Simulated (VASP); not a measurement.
# Sb in VASP: relaxation of the atoms with PBE

Aim: the relaxation of the atoms of Sb with PBE.

Everything below comes from runs of VASP 6.6.1. Logs are shortened: lines on timing, memory, paths and dates and some standing lists are left out, and cuts for length are marked.

### 1 The cell of the first run

The cell holds a slab with vacuum, 6 atoms: a = 3.388 Å, b = 3.388 Å, c = 27.979 Å, α = 90.00°, β = 90.00°, γ = 90.00°.

### 2 Relaxation of the atoms, PBE

Contents of INCAR:

```
SYSTEM = Sb
ALGO     = Normal         ! electronic algorithm
DIPOL    = 0.5 0.5 0.500
EDIFF    = 1E-6           ! SCF threshold, eV
EDIFFG   = -0.01          ! ionic threshold
ENCUT    = 520            ! plane-wave cutoff, eV
GGA      = PE             ! functional
IBRION   = 2              ! ionic algorithm
IDIPOL   = 3            
ISIF     = 2              ! what is computed and relaxed
ISMEAR   = -1             ! smearing method
LASPH    = .True.         ! aspherical terms in the spheres
LCHARG   = .False.        ! write CHGCAR
LDIPOL   = .True.       
LREAL    = .False.        ! projectors in reciprocal space
LWAVE    = .False.        ! write WAVECAR
NELM     = 60             ! most SCF steps
NSW      = 32             ! ionic steps
PREC     = Accurate       ! precision mode
SIGMA    = 0.05           ! smearing width, eV
```

Contents of KPOINTS:

```
k-points
0
Gamma
  10 10 1
  0 0 0
```

Contents of POSCAR:

```
Sb
1.0
    3.3880510205      0.0000000000      0.0000000000
    0.0000000000      3.3880510205      0.0000000000
    0.0000000000      0.0000000000     27.9786000000
Sb
6
Direct
    0.2500000000      0.2500000000      0.2899181489
    0.7500000000      0.7500000000      0.3662126793
    0.2500000000      0.2500000000      0.4549915799
    0.7500000000      0.7500000000      0.5450083506
    0.2500000000      0.2500000000      0.6337873497
    0.7500000000      0.7500000000      0.7100818916
```

Potentials or basis: VASP PAW PBE potentials, release 64 (Sb).

Started as:

```bash
$ cat potpaw_PBE.64/Sb/POTCAR > POTCAR
$ mpirun -np 1 vasp_std > vasp.out
```

OUTCAR:

```text
SYSTEM = Sb
   EDIFF = 1E-6
   EDIFFG = -0.01
   ENCUT = 520
   GGA = PE
   IBRION = 2
   ISIF = 2
   ISMEAR = -1
   LASPH = .True.
   LREAL = .False.
   NELM = 60
   NSW = 32
   PREC = Accurate

 ion  position               nearest neighbor table
   1  0.250  0.250  0.290-   2 3.21   2 3.21   2 3.21   2 3.21
   2  0.750  0.750  0.366-   1 3.21   1 3.21   1 3.21   1 3.21   3 3.45   3 3.45   3 3.45   3 3.45

   3  0.250  0.250  0.455-   2 3.45   2 3.45   2 3.45   2 3.45   4 3.48   4 3.48   4 3.48   4 3.48

   4  0.750  0.750  0.545-   5 3.45   5 3.45   5 3.45   5 3.45   3 3.48   3 3.48   3 3.48   3 3.48

   5  0.250  0.250  0.634-   6 3.21   6 3.21   6 3.21   6 3.21   4 3.45   4 3.45   4 3.45   4 3.45

   6  0.750  0.750  0.710-   5 3.21   5 3.21   5 3.21   5 3.21

  LATTYP: Found a simple tetragonal cell.
 ALAT       =     3.3880510205
 C/A-ratio  =     8.2580220400

  Lattice vectors:

 A1 = (   3.3880510205,   0.0000000000,   0.0000000000)
 A2 = (   0.0000000000,   3.3880510205,   0.0000000000)
 A3 = (   0.0000000000,   0.0000000000,  27.9786000000)

Analysis of symmetry for initial positions (statically):
=====================================================================
 Subroutine PRICEL returns:
 Original cell was already a primitive cell.

 Routine SETGRP: Setting up the symmetry group for a
 simple tetragonal supercell.

 Subroutine GETGRP returns: Found 16 space group operations
 (whereof  4 operations were pure point group operations)
 out of a pool of 16 trial point group operations.

The static configuration has the point symmetry C_2h.
 The point group associated with its full space group is D_4h.

Analysis of symmetry for dynamics (positions and initial velocities):
=====================================================================
 Subroutine PRICEL returns:
 Original cell was already a primitive cell.

 Routine SETGRP: Setting up the symmetry group for a
 simple tetragonal supercell.

 Subroutine GETGRP returns: Found 16 space group operations
 (whereof  4 operations were pure point group operations)
 out of a pool of 16 trial point group operations.

The dynamic configuration has the point symmetry C_2h.
 The point group associated with its full space group is D_4h.

 Subroutine INISYM returns: Found 16 space group operations
 (whereof  4 operations are pure point group operations),
 and found     1 'primitive' translations

----------------------------------------------------------------------------------------

                                     Primitive cell

  volume of cell :     321.1633

  direct lattice vectors                    reciprocal lattice vectors
     3.388051020  0.000000000  0.000000000     0.295154941  0.000000000  0.000000000
     0.000000000  3.388051020  0.000000000     0.000000000  0.295154941  0.000000000
     0.000000000  0.000000000 27.978600000     0.000000000  0.000000000  0.035741603

  length of vectors
     3.388051020  3.388051020 27.978600000     0.295154941  0.295154941  0.035741603

  position of ions in fractional coordinates (direct lattice)
     0.250000000  0.250000000  0.289918149
     0.750000000  0.750000000  0.366212679
     0.250000000  0.250000000  0.454991580
     0.750000000  0.750000000  0.545008351
     0.250000000  0.250000000  0.633787350
     0.750000000  0.750000000  0.710081892

  ion indices of the primitive-cell ions
   primitive index   ion index
                 1           1
                 2           2
                 3           3
                 4           4
                 5           5
                 6           6

----------------------------------------------------------------------------------------

 KPOINTS: k-points

Automatic generation of k-mesh.
 Grid dimensions read from file:
 generate k-points for:   10   10    1

 Generating k-lattice:

  Cartesian coordinates                     Fractional coordinates (reciprocal lattice)
     0.029515494  0.000000000  0.000000000     0.100000000  0.000000000  0.000000000
     0.000000000  0.029515494  0.000000000     0.000000000  0.100000000  0.000000000
     0.000000000  0.000000000  0.035741603     0.000000000  0.000000000  1.000000000

  Length of vectors
     0.029515494  0.029515494  0.035741603

  Shift w.r.t. Gamma in fractional coordinates (k-lattice)
     0.000000000  0.000000000  0.000000000

 Subroutine IBZKPT returns following result:
 ===========================================

 Found     21 irreducible k-points:

 Following reciprocal coordinates:
            Coordinates               Weight
  0.000000  0.000000  0.000000      1.000000
  0.100000  0.000000  0.000000      4.000000
  0.200000  0.000000  0.000000      4.000000
  0.300000  0.000000  0.000000      4.000000
  0.400000  0.000000  0.000000      4.000000
  0.500000  0.000000  0.000000      2.000000
[... 13 lines left out ...]
  0.500000  0.400000  0.000000      4.000000
  0.500000  0.500000  0.000000      1.000000
   k-points           NKPTS =     21   k-points in BZ     NKDIM =     21   number of bands    NBANDS=     19
   number of dos      NEDOS =    301   number of ions     NIONS =      6
   total plane-waves  NPLWV = 164640
   dimension x,y,z NGX =    28 NGY =   28 NGZ =  210
   dimension x,y,z NGXF=    56 NGYF=   56 NGZF=  420
   ions per type =               6
   NGX,Y,Z   is equivalent  to a cutoff of  13.74, 13.74, 12.48 a.u.
   NGXF,Y,Z  is equivalent  to a cutoff of  27.48, 27.48, 24.96 a.u.
 SYSTEM =  Sb
   PREC   = accura    normal or accurate (medium, high low for compatibility)
   ISTART =      0    job   : 0-new  1-cont  2-samecut
   ICHARG =      2    charge: 1-file 2-atom 10-const
   ISPIN  =      1    spin polarized calculation?
   LNONCOLLINEAR =      F non collinear calculations
   LSORBIT =      F    spin-orbit coupling
   LASPH  =      T    aspherical Exc in radial PAW
   ENCUT  =  520.0 eV  38.22 Ry    6.18 a.u.   6.30  6.30 52.02*2*pi/ulx,y,z
   NELM   =     60;   NELMIN=  2; NELMDL= -5     # of ELM steps
   EDIFF  = 0.1E-05   stopping-criterion for ELM
   LREAL  =      F    real-space projection
   EDIFFG = -.1E-01   stopping-criterion for IOM
   NSW    =     32    number of steps for IOM
   IBRION =      2    ionic relax: 0-MD 1-quasi-New 2-CG
   NFREE  =      1    steps in history (QN), initial steepest desc. (CG)
   ISIF   =      2    stress and relaxation
   ISYM   =      2    0-nonsym 1-usesym 2-fastsym
   POTIM  = 0.5000    time-step for ionic-motion
   TEBEG  =    0.0;   TEEND  =   0.0 temperature during run
   PSTRESS=    0.0 pullay stress
   NELECT =      30.0000    total number of electrons
   NUPDOWN=      -1.0000    fix difference up-down
   EMIN   =  10.00;   EMAX   =-10.00  energy-range for DOS
   EFERMI =   0.00;   METHOD = LEGACY
   ISMEAR =    -1;   SIGMA  =   0.05  broadening in eV -4-tet -1-fermi 0-gaus
   EFERMI_NEDOS =   21; number of points for ismear=-14 and -15
   IALGO  =     38    algorithm
   IMIX   =      4    mixing-type and parameters
     AMIX     =   0.40;   BMIX     =  1.00
     AMIX_MAG =   1.60;   BMIX_MAG =  1.00
  volume/ion in A,a.u.               =      53.53       361.22
  Fermi-wavevector in a.u.,A,eV,Ry     =   0.742802  1.403693  7.507088  0.551755
  Thomas-Fermi vector in A             =   1.837767
   LORBIT       =      0    0 simple, 1 ext, 2 COOP (PROOUT), +10 PAW based schemes
   GGA     = PE    functional components
   LHFCALC =     F    Hartree Fock is set to
   AEXX    =    0.0000 exact exchange contribution
   IVDW    =     0    specifies the selected vdW correction
   LEPSILON=     F    determine dielectric tensor
   LRPA    =     F    only Hartree local field effects (RPA)
 conjugate gradient relaxation of ions
 non-spin polarized calculation
  energy-cutoff  :      520.00
  volume of cell :      321.16
 maximum number of plane-waves:      8696
 NGX is ok and might be reduce to    28
   NGX = 13   NGY = 13   NGZ =105

 dipolmoment           0.000000      0.000000     -0.000000 electrons x Angstroem

--------------------------------------- Ionic step        1  -------------------------------------------

 number of electron      29.9999997 magnetization

 Free energy of the ion-electron system (eV)
  ---------------------------------------------------
  ext. energy  EPLUGINS =         0.00000000
  ---------------------------------------------------
  free energy    TOTEN  =       -22.57773729 eV

  energy without entropy =      -22.55631833  energy(sigma->0) =      -22.56702781

------------------------ aborting loop because EDIFF is reached ----------------------------------------

  FORCE on cell =-STRESS in cart. coord.  units (eV):
  Direction    XX          YY          ZZ          XY          YZ          ZX
  --------------------------------------------------------------------------------------
  -------------------------------------------------------------------------------------
  Total       -0.9591060     -0.9591060     -0.1004955      0.0000000      0.0000000     -0.0000000
  in kB       -4.7846627     -4.7846627     -0.5013388      0.0000000      0.0000000     -0.0000000
  external PRESSURE =      -3.3568881 kB  Pullay stress =       0.0000000 kB
[... 265 lines left out ...]
  energy  without entropy=      -22.5609368173  energy(sigma->0) =      -22.57030261

--------------------------------------- Ionic step        8  -------------------------------------------

 number of electron      29.9999997 magnetization

 dipolmoment           0.000000      0.000000      0.000015 electrons x Angstroem

 Free energy of the ion-electron system (eV)
  ---------------------------------------------------
  ext. energy  EPLUGINS =         0.00000000
  ---------------------------------------------------
  free energy    TOTEN  =       -22.57980318 eV

  energy without entropy =      -22.56118625  energy(sigma->0) =      -22.57049471

 E-fermi :   2.2179     XC(G=0):  -5.7371

 val. band max:        2.2045649703   @ k =   0.4000   0.4000   0.0000
 cond. band min:       2.2971701293   @ k =   0.1000   0.0000   0.0000
 fundamental gap:      0.0926051590
 Fermi energy:         2.2179067246

 k-point     1 :       0.0000    0.0000    0.0000
  band No.  band energies     occupation
      1     -10.5196      2.00000
      2     -10.3714      2.00000
      3      -9.4246      2.00000
      4      -8.1159      2.00000
      5      -6.6762      2.00000
      6      -5.8403      2.00000
[... 11 lines left out ...]
     18       5.0850      0.00000
     19       5.0850      0.00000
[... 425 lines left out ...]
      5      -5.0642      2.00000
      6      -5.0640      2.00000
[... 11 lines left out ...]
     18       1.4188      2.00000
     19       1.5806      1.99999

------------------------ aborting loop because EDIFF is reached ----------------------------------------

 vacuum level on the upper side and lower side of the slab       (xc-potential included)        -0.012        -0.012

  FORCE on cell =-STRESS in cart. coord.  units (eV):
  Direction    XX          YY          ZZ          XY          YZ          ZX
  --------------------------------------------------------------------------------------
  -------------------------------------------------------------------------------------
  Total       -0.7471214     -0.7471214      0.1194647      0.0000000     -0.0000000     -0.0000000
  in kB       -3.7271418     -3.7271418      0.5959698      0.0000000     -0.0000000     -0.0000000
  external PRESSURE =      -2.2861046 kB  Pullay stress =       0.0000000 kB

 VOLUME and BASIS-vectors are now :
 -----------------------------------------------------------------------------
  energy-cutoff  :      520.00
  volume of cell :      321.16
      direct lattice vectors                 reciprocal lattice vectors
     3.388051020  0.000000000  0.000000000     0.295154941  0.000000000  0.000000000
     0.000000000  3.388051020  0.000000000     0.000000000  0.295154941  0.000000000
     0.000000000  0.000000000 27.978600000     0.000000000  0.000000000  0.035741603
[... 12 lines left out ...]
  FREE ENERGIE OF THE ION-ELECTRON SYSTEM (eV)
  ---------------------------------------------------
  free  energy   TOTEN  =       -22.5798031795 eV

  energy  without entropy=      -22.5611862474  energy(sigma->0) =      -22.57049471

 reached required accuracy - stopping structural energy minimisation

 vacuum level on the upper side and lower side of the slab         6.410         6.409
```

Run time: 19 min. Hardware: 1 thread of Oxide Virtual Turin-like, shared host; peak memory 0.46 GiB.

Results:

| Item | Value |
| --- | --- |
| Free energy | -22.5798 eV |
| Energy gained by relaxing | 0.3 meV/atom |
| Ionic steps | 8 |
| Largest force after relaxing | 0.008 eV/Å |

Forces on the atoms (eV/Å):
```
Sb   0.000  0.000 -0.008
Sb   0.000  0.000 -0.004
Sb   0.000  0.000 -0.001
Sb   0.000  0.000  0.001
Sb   0.000  0.000  0.004
Sb   0.000  0.000  0.008
```

Step by step:
```
step  energy change (eV)  largest force (eV/Å)  pressure (GPa)
   1              0.0000                0.0631           -0.34
   2             -0.0006                0.0547           -0.32
   3             -0.0017                0.0264           -0.26
   4             -0.0008                0.0638           -0.13
   5             -0.0019                0.0142           -0.22
   6             -0.0019                0.0142           -0.22
   7             -0.0019                0.0122           -0.22
   8             -0.0021                0.0077           -0.23
```

Final structure:
```
Sb
1.0
     3.38805    0.00000    0.00000
     0.00000    3.38805    0.00000
     0.00000    0.00000   27.97860
Sb
6
Cartesian
  0.8470 0.8470 8.1203
  2.5410 2.5410 10.2240
  0.8470 0.8470 12.7395
  2.5410 2.5410 15.2391
  0.8470 0.8470 17.7546
  2.5410 2.5410 19.8583
```

Caveat: the highest band isn't always empty, so the run may have too few bands; spin-orbit coupling is left out, which moves the levels of the heavy elements.

A second look at the settings:

There is a warning in the output of the VASP run above:

```
Your highest band is occupied at some k-points! Unless you are
performing a calculation for an insulator or semiconductor, without
unoccupied bands, you have included TOO FEW BANDS!! Please increase
the parameter NBANDS in file INCAR to ensure that the highest band
is unoccupied at all k-points. It is always recommended to include
a few unoccupied bands to accelerate the convergence of
molecular-dynamics runs (even for insulators or semiconductors),
since the presence of unoccupied bands improves wavefunction
prediction and helps to suppress 'band-crossings'.
```

With 19 bands the highest one wasn't always empty. A run without an empty band can't tell whether further states should be occupied, and if they should, its results are off.

The run was repeated with this line in the INCAR, all else as before:

```
NBANDS = 27
```

The warning no longer appears.

|  | first run | second run |
| --- | --- | --- |
| energy per atom, σ → 0 (eV) | -3.7617 | -3.7685 |
| pressure (GPa) | -0.23 | -0.42 |

With the change the energy per atom falls by 0.0068 eV. As far as this setting goes, the second run's values are the better ones. The other settings and the input cell are as before, and weren't tested.

Both runs used VASP 6.6.1, the later one in a build with local bug fixes that don't change this comparison. The second took 218 s on one core of an Intel Xeon Platinum 8259CL, on a shared host.
